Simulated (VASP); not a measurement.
PbSe: G0W0 quasiparticle levels with PBE

PbSe:

```
Pb Se
1.0
     0.00000    3.42320    3.42320
     3.42320    0.00000    3.42320
     3.42320    3.42320    0.00000
Pb Se
1 1
Direct
  0.00000 0.00000 0.00000
  0.25000 0.25000 0.25000
```

```yaml
Program: VASP 6.6.1
Task: G0W0 quasiparticle levels
Functional: PBE
Potentials_or_basis: VASP PAW PBE potentials, release 64 (Pb_d_GW, Se_GW)
Cutoff: 500 eV
k_mesh: 2 × 2 × 2
Occupations: gaussian, width 0.01 eV
Spin: no spin polarisation
Dipole_correction: no
GW_scheme: G0W0
GW_iterations: 1
Cutoff_of_the_response_function: 80
Frequency_points: 48
Empty_bands: 60
Further_INCAR_settings: ALGO = EVGW0; EDIFF = 1e-08; NBANDS = 71
```

```
Quasiparticle gap                                   : 2.60 eV
Least direct quasiparticle gap                      : 2.60 eV
Band gap of the starting levels on the mesh         : 1.17 eV
Least direct gap of the starting levels on the mesh : 1.17 eV
```

Wall time 62 s on 1 thread of Intel(R) Xeon(R) 6975P-C (Granite Rapids), with other jobs on the host, peak memory 0.64 GiB.

Caveat: the k points lie up to 0.79 Å⁻¹ apart; screening cutoff and mesh are small and nothing is extrapolated, so the quasiparticle values aren't converged; spin-orbit coupling is left out, which moves the levels of the heavy elements.

Checking the settings:

The output of the VASP run above holds a warning:

```
Automatic setting of frequency mesh for GW failed. Frequency mesh
properly not suitable for determining QP energies. Consider
increasing number of kpoints.
```

The frequency grid, with NOMEGA = 48 and OMEGAMAX left to VASP, is too coarse for a Kohn–Sham gap of 1.17 eV. The warning speaks of k-points, but it appears when OMEGAMAX/NOMEGA is more than about half the Kohn–Sham gap, and a denser frequency grid ends it on the same k mesh.

The run was repeated with these lines in the INCAR, all else as before:

```
NOMEGA = 96
OMEGAMAX = 30
```

The warning no longer appears. A third run, with NOMEGA = 192, tests whether that is enough.

|  | first run | second run | third run |
| --- | --- | --- | --- |
| quasiparticle gap (eV) | 2.60 | 1.71 | 1.70 |

The coarse grid made the gap 0.89 eV wider than the second run's. Refining further moves it by only 0.01 eV, so about 1.70 eV is the value to keep from these settings. The k mesh, the bands and the response cutoff are unchanged, so this says nothing about their convergence.

All runs used VASP 6.6.1, the later ones in a build with local bug fixes that don't change this comparison. The second took 64 s on one core of an Intel Xeon 6975P-C, on a shared host.

Launch command:

```sh
cat potpaw_PBE.64/Pb_d_GW/POTCAR potpaw_PBE.64/Se_GW/POTCAR > POTCAR
cp INCAR.step1 INCAR
mpirun -np 1 vasp_std > vasp.out
cp INCAR.step2 INCAR
mpirun -np 1 vasp_std > vasp.out
cp INCAR.step3 INCAR
mpirun -np 1 vasp_std > vasp.out
```
